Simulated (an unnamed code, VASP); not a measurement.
# InP: VASP beside the unnamed code, part 2 of 2

Wanted: the spread between two codes on one cell, functional and k mesh. The cell is taken from a series of runs on this material, whose earlier steps may have relaxed, scaled, displaced or heated it; both programs get it as it stands.

VASP 6.6.1 and the unnamed code.

So far: Set-up; VASP: G0W0 gap, r2SCAN.

### Step 3. The unnamed code: G0W0 gap, r2SCAN

Level of this step: the unnamed code beside VASP: G0W0 on Kohn-Sham DFT, plane waves, r2SCAN (unnamed code).

The unnamed code runs on its default PAW (the set named soft_2) files.

The same cell, functional and mesh now go to the unnamed code, which takes its cutoff from its data sets.

The input, input.yaml:

```yaml
crystal:
  lattice:
    - [-2.0928981842, -2.959805, 2.0571486288]
    - [2.0928981842, -2.959805, 2.0571486288]
    - [0.0, 0.0, 4.1142972576]
  atoms:
    - { symbol: In, position: [0.0014542554, 0.0014542554, -0.0014542554] }
    - { symbol: P, position: [0.7485457446, 0.7485457446, 0.7514542554] }
kpoints:
  mp_grid: { grid: [6, 6, 6] }
hamiltonian:
  xc: r2scan
scf:
  occupations: { method: fixed }
gw:
  n_empty_bands: 212
  ecut_chi: 150.0
  qp_bands: [v3, c2]
  screening: { model: contour_deformation }
```

On the command line:

```
dft run input.yaml --threads 14 --pin off --max-ram 73728MiB --backend cpu --events-out ev --progress --plain --runs-dir out
```

Numbers of over 12 decimals in the logs are rounded to 6 here.

The log of the run:

```text
Engine: dft, aarch64-unknown-linux-gnu
Pseudopotentials: kind: paw
Pseudopotential: In, paw, valence charge 13, recommended cutoff 500 eV (meta_gga), In.paw
Pseudopotential: P, paw, valence charge 5, recommended cutoff 500 eV (meta_gga), P.paw
Functional definition: r2SCAN
  parameter k0 = 0.174
  parameter k1 = 0.065
  parameter a1 = 4.9479
  exchange = r2scan_x(k0 = k0, k1 = k1, a1 = a1)
  correlation = r2scan_c
Crystal: 2 atoms, lattice volume = 50.973 Å³
Basis set: ecut = 500 eV, 1307 PW (Γ), exchange–correlation on 128×128×128 points (64 copies of the dense FFT grid, shifted against one another)
Bands: 13, of which v1, the nominal top of the filled ones, is band 9 counted from 1 (8 counted from 0)
Symmetry: 4 space group operations
Space group: Imm2 (ITA 44), of the structure as read, at distance tolerance 3.7e-5 Å
k-points: 46 of 216 (time reversal used)
Non-local potential: In, projectors of the file, l = 0: 2, l = 1: 2, l = 2: 2, l = 3: 2
Non-local potential: P, projectors of the file, l = 0: 2, l = 1: 2, l = 2: 2
PAW form: soft (Blöchl's): semilocal exchange-correlation on the pseudo side does not see the compensation charge
PAW frozen core: In, regenerated for the run's functional (the file was generated under x = pbe(κ = 0.804, μ = 0.219515), c = pbe(β = 0.066725))
PAW frozen core: P, regenerated for the run's functional (the file was generated under x = pbe(κ = 0.804, μ = 0.219515), c = pbe(β = 0.066725))
PAW one-centre angular grid: In, 590 points (default); XC on 289 of its mesh's 2783 points in the sphere
PAW one-centre angular grid: P, 302 points (default); XC on 160 Gauss nodes
Initial density: superposition of atomic densities (neutral atoms: chi_scale 0, normalization atom), corrected by the library's trained network
Initial wavefunctions: pseudopotential atomic-orbital guess
Functional: x = r2scan, c = r2scan; τ floored in thin density (d = 2e-4 eV/Å³)
SCF iter   1: F=—  HF=-6371.717337 eV  |F-HF|=—  |Δ(HF+E_count)|=         —  Δρ=6.90e-3  dr2=1.77e-2  dr2_τ=1.08e-2  ethr=1.77e-3  ⟨swp⟩=5.0  Hψ=3248  notcnv=0  defer=86
preconditioner: auto → none  [insulator: Δε(μ)=0.950 eV  Ē_g=15.511 eV  n_scr=14 (ndim 8)  ℏωp=22.1 eV  f_vac=0.022  ε∞_Penn≈3.0]
SCF iter   2: F=—  HF=-6371.725105 eV  |F-HF|=—  |Δ(HF+E_count)|=   7.77e-3  Δρ=1.85e-3  dr2=1.97e-3  dr2_τ=1.11e-4  ethr=9.84e-5  ⟨swp⟩=3.0  Hψ=1546  notcnv=0  defer=92
SCF iter   3: F=—  HF=-6371.725119 eV  |F-HF|=—  |Δ(HF+E_count)|=   1.41e-5  Δρ=1.10e-3  dr2=3.61e-4  dr2_τ=1.06e-5  ethr=1.10e-5  ⟨swp⟩=3.2  Hψ=1107  notcnv=0  defer=92
SCF iter   4: F=—  HF=-6371.725209 eV  |F-HF|=—  |Δ(HF+E_count)|=   9.06e-5  Δρ=5.20e-4  dr2=8.17e-5  dr2_τ=1.43e-6  ethr=2.00e-6  ⟨swp⟩=1.9  Hψ=688  notcnv=0  defer=91
SCF iter   5: F=—  HF=-6371.725220 eV  |F-HF|=—  |Δ(HF+E_count)|=   1.10e-5  Δρ=1.11e-4  dr2=3.56e-6  dr2_τ=7.46e-8  ethr=4.54e-7  ⟨swp⟩=2.2  Hψ=881  notcnv=0  defer=79
SCF iter   6: F=-6371.725221 eV  HF=-6371.725221 eV  |F-HF|=1.21e-8  |Δ(HF+E_count)|=   7.56e-7  Δρ=1.67e-5  dr2=8.72e-8  dr2_τ=1.92e-9  ethr=5.56e-10  ⟨swp⟩=5.3  Hψ=3284  notcnv=0
SCF 1 converged in 6 iterations: F = -6371.725221 eV  dr2 = 8.72e-8
  greatest PAW one-centre occupation: 0.981 electrons in one spin orbital (limit 2), on the In atom at site 0 (counted from 0), in its partial waves of l = 2
NSCF: frozen V_eff on 46 k-points
G₀W₀ screening: q 1/46
[... further progress lines ...]
NSCF: frozen V_eff on 1 k-points
NSCF: frozen V_eff on 1 k-points
[...]
SCF converged after 6 iterations
Free energy (F): -6371.725221 eV
Harris-Foulkes:  -6371.725221 eV  (|F-HF|=1.21e-8)
Internal energy: -6371.725221 eV  (E = F + TS)
E sigma→0 (E₀):  -6371.725221 eV
Fermi energy:    6.736996 eV
--- Per-component energies (eV) ---
  E_band       = -63.982375
  E_kinetic    = 313.060213
  E_local      = -1407.334108  (includes V_loc(G=0)·N_el)
  E_nonlocal   = 401.562696
  E_hartree    = 556.057388
  E_xc         = -258.920614
  E_vxc        = -171.121996  (∫ρ·V_xc dr)
  E_paw        = -4761.423218  (= ΣΔE_a)
  E_vpaw       = -322.472335  (= ΣTr[D̂ρ^β])
  E_aug_tail   = 0.000008  (compensation charges beyond the density's cutoff)
  E_vtau       = 10.213974  (kinetic-family band-sum trace: ∫τ·v_τ [+ j·A + Jᵃ·Aᵃ] dr)
  E_ewald      = -1215.602290
  E_core_change = 0.874704  (= ΣΔE_core)
  E_smearing   = -0.000000  (= −TS)
  E_closure    = 0.000000  (closes the sum)
  Σ components = -6371.725221   (vs F -6371.725221, Δ=0.00e0)
--- Band table (eV; the first three rows and the last of 46) ---
  k-point 0: bands = [... 5 lower, -5.2471, 6.6191, 6.6320, 6.7370, 7.7462, 10.9886, 11.1044, 11.1794]
  k-point 1: bands = [... 5 lower, -4.9192, 4.5489, 6.3129, 6.3485, 8.7566, 11.4615, 11.4876, 11.6309]
[...]
24    11     10.8885    -7.5941    -4.3525   -11.9543  0.7635    10.8962    10.8962  root
    25     7      2.6361   -16.9692     2.4831   -14.0382  0.7086     2.1813     2.1882  root
    25     8      5.1338   -15.6415     1.4844   -13.7044  0.7497     4.6749     4.6812  root
    25     9      5.4385   -15.8590     1.5370   -13.8702  0.7501     4.9808     4.9869  root
    25    10      9.8157    -8.4451    -4.0371   -12.4921  0.7733     9.8257     9.8257  root
    25    11     10.6452    -7.4701    -4.2831   -11.7504  0.7656    10.6424    10.6424  root
    26     7      1.7276   -17.2203     2.8940   -13.9009  0.6979     1.2979     1.3023  root
    26     8      3.9072   -15.1251     2.0319   -12.6199  0.7312     3.4251     3.4339  root
    26     9      4.9084   -15.5266     1.6483   -13.4182  0.7464     4.4416     4.4484  root
    26    10     10.4568    -8.4692    -4.2694   -12.8153  0.7636    10.5336    10.5334  root
    26    11     10.7432    -7.2043    -4.3078   -11.4693  0.7651    10.7004    10.7004  root
    27     7      1.0911   -16.8537     3.1292   -13.3090  0.6955     0.6708     0.6757  root
    27     8      3.5153   -15.0990     2.2158   -12.4098  0.7222     3.0325     3.0420  root
    27     9      4.5290   -15.3191     1.7981   -13.0531  0.7417     4.0537     4.0612  root
    27    10     10.5711    -8.4953    -4.3396   -12.8947  0.7611    10.6310    10.6308  root
    27    11     11.2206    -6.3857    -4.2752   -10.5988  0.7657    11.1586    11.1585  root
    28     7      1.7103   -17.2096     2.8893   -13.8964  0.6977     1.2818     1.2864  root
    28     8      3.9447   -15.1257     2.0249   -12.6278  0.7316     3.4628     3.4717  root
    28     9      4.9197   -15.5236     1.6605   -13.4005  0.7463     4.4502     4.4571  root
    28    10     10.4977    -8.2033    -4.2659   -12.5249  0.7641    10.5535    10.5534  root
    28    11     10.8821    -7.4610    -4.3524   -11.7923  0.7631    10.8610    10.8610  root
    29     7      1.0868   -16.4869     3.1990   -12.8823  0.6915     0.6766     0.6812  root
    29     8      4.4606   -15.4882     1.7407   -13.2808  0.7417     3.9863     3.9939  root
    29     9      5.3556   -15.8818     1.5825   -13.8452  0.7494     4.8953     4.9016  root
[...]
44     9      5.0764   -15.7657     1.6920   -13.6132  0.7463     4.6092     4.6159  root
    44    10      9.7443    -7.2598    -3.9767   -11.2051  0.7810     9.7129     9.7129  root
    44    11     12.0441    -7.6376    -4.8946   -12.5788  0.7324    12.0907    12.0906  root
    45     7      0.8041   -17.0692     3.2464   -13.4050  0.6919     0.3818     0.3864  root
    45     8      4.2380   -15.4333     1.9700   -12.9994  0.7365     3.7665     3.7741  root
    45     9      4.4228   -15.5021     1.9475   -13.0873  0.7380     3.9480     3.9555  root
    45    10      8.6822    -6.4777    -3.6400   -10.0012  0.7902     8.5659     8.5656  root
    45    11      9.2892    -7.6525    -3.9125   -11.5692  0.7814     9.2934     9.2934  root
```

Elapsed: 6.3 min, on 14 threads of Arm Neoverse V2, shared host; peak memory 2.5 GiB.

### Step 4. Differences

Known differences besides the potentials themselves: VASP keeps PBE cores, the unnamed code makes them for the functional; fixed occupations in the unnamed code, narrow Gaussian smearing in VASP; the cutoff is 500 eV in the unnamed code and 300 eV in VASP; the unnamed code integrates over frequency by contour deformation, VASP on a grid of NOMEGA points. Total energies have different zeros and are not compared.

Both answers:

| quantity | unnamed code | VASP | difference |
| --- | --- | --- | --- |
| G0W0 gap on the mesh (eV) | 1.32 | 1.32 | 0.00 |
| Kohn-Sham gap under it (eV) | 1.01 | 0.99 | +0.02 |

### Step 5. Outcome

```
difference in G0W0 gap on the mesh (G0W0 gap, r2SCAN) : -0.0039 eV
```

In words: The difference in G0W0 gap on the mesh is -0.0039 eV (G0W0 gap, r2SCAN). Such differences can come from data sets, numerical settings and the points named under the comparisons, not from the functional's error against experiment.

[Lines on the potential files, build, host, timing and source positions are cut from VASP's logs without a mark.]

[Logs are printed without paths, hosts, clocks, repeated set-up lines and the standing remarks that a program may print on its own settings, such as how far it seeks lower states.]

[Hosts, paths, dates, database ids (printed as entryN), source tags and the programs' standing remarks are cut or masked in the printed files.]
